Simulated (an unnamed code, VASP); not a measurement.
**Si2Ge3: VASP beside the unnamed code**

File INCAR:

```
SYSTEM = Si2Ge3
PREC = Accurate
ENCUT = 600
EDIFF = 1E-6
ISMEAR = 0
SIGMA = 0.1
LREAL = .FALSE.
LASPH = .TRUE.
NELM = 60
ALGO = Normal
ISIF = 3
LWAVE = .FALSE.
LCHARG = .FALSE.
GGA = PE
IBRION = 2
NSW = 90
EDIFFG = -0.04
```

File KPOINTS:

```
Automatic mesh
0
G
  6 6 2
  0 0 0
```

Contents of POSCAR:

```
Si2Ge3
1.0
    2.7893261400      0.0000000000      0.0000000000
   -1.3946630700      2.4156272900      0.0000000000
    0.0000000000      0.0000000000     13.0966969500
Si Ge
2 3
Direct
    0.0000000000      0.0000000000      0.6000000000
    0.0000000000      0.0000000000      0.4000000000
    0.0000000000      0.0000000000      0.8000000000
    0.0000000000      0.0000000000      0.0000000000
    0.0000000000      0.0000000000      0.2000000000
```

Input for the unnamed code:

```yaml
crystal:
  lattice:
    - [2.78932614, 0.0, 0.0]
    - [-1.39466307, 2.41562729, 0.0]
    - [0.0, 0.0, 13.09669695]
  atoms:
    - { symbol: Si, position: [0.0, 0.0, 0.6] }
    - { symbol: Si, position: [0.0, 0.0, 0.4] }
    - { symbol: Ge, position: [0.0, 0.0, 0.8] }
    - { symbol: Ge, position: [0.0, 0.0, 0.0] }
    - { symbol: Ge, position: [0.0, 0.0, 0.2] }
basis:
  ecutwfc: 420
kpoints:
  mp_grid: { grid: [6, 6, 2] }
hamiltonian:
  xc: pbe
scf:
  occupations: { method: gaussian, width: 0.1 }
  lower_state_search: "off"
output:
  forces: true
  stress: true
  eigenvalues: true
relax:
  adjacent_minimum: "off"
  f_tol: 0.04
  max_steps: 70
  cell: { stress_tol: 0.4 }
```

Alike in both runs: task relaxation of cell and atoms; functional PBE; k mesh 6 × 6 × 2; occupations gaussian, width 0.1 eV; no spin polarisation.

```csv
,VASP,unnamed code
version,VASP 6.6.1,unnamed code
potentials or method,"VASP PAW PBE potentials, release 64 (Si, Ge_d), cutoff 600 eV","scalar-relativistic, plane waves, PAW"
valence electrons in the cell,50,50
```

|  | VASP | unnamed code | unnamed code less VASP |
| --- | --- | --- | --- |
| gap on the k mesh at the Fermi level, each at its own relaxed structure (eV) | none | none | - |
| relaxed volume (Å³/atom) | 18.05 | 17.95 | -0.101 |
| relaxed length of the cell vector where the two differ most in proportion (Å) | 13.708 | 13.643 | -0.0643 |

A gap of «none» marks a metal or a gap that the smearing closes.

The k mesh is coarse, so the values compare programs but aren't converged. Noted on VASP's run: too few bands were computed for a metal, which may touch its energy and stress.

Run times:

- unnamed code: 16 s of wall time on 1 thread of an Intel Xeon at 2.7 GHz, started by `dft run input.yaml --threads 1 --pin off --max-ram 2560MiB --backend cpu --events-out ev --progress --plain --runs-dir out`.

Each run was timed once on a shared host, so it is rough. The unnamed code's time covers its whole relaxation, of 4 steps. The unnamed code was a development build. These times show the scale of the cost.

A second look at the settings:

The output of the VASP run above holds a warning:

```
Your highest band is occupied at some k-points! Unless you are
performing a calculation for an insulator or semiconductor, without
unoccupied bands, you have included TOO FEW BANDS!! Please increase
the parameter NBANDS in file INCAR to ensure that the highest band
is unoccupied at all k-points. It is always recommended to include
a few unoccupied bands to accelerate the convergence of
molecular-dynamics runs (even for insulators or semiconductors),
since the presence of unoccupied bands improves wavefunction
prediction and helps to suppress 'band-crossings'.
```

With 30 bands the highest one wasn't always empty. A run without an empty band can't tell whether further states should be occupied, and if they should, its results are off.

So the calculation was run again with this line in the INCAR, and nothing else changed:

```
NBANDS = 42
```

The warning no longer appears.

|  | first run | second run |
| --- | --- | --- |
| energy per atom, σ → 0 (eV) | -4.5712 | -4.5782 |
| relaxed volume per atom (Å³) | 18.05 | 17.96 |
| relaxed length of the third cell vector (Å) | 13.708 | 13.609 |

With the change the energy per atom falls by 0.0070 eV. As far as this setting goes, the second run's values are the better ones. But the second run ends far from its input cell, whose plane waves it kept, so it should be relaxed again from there. The other settings and the input cell are as before, and weren't tested.

Both runs used VASP 6.6.1, the later one in a build with local bug fixes that don't change this comparison.
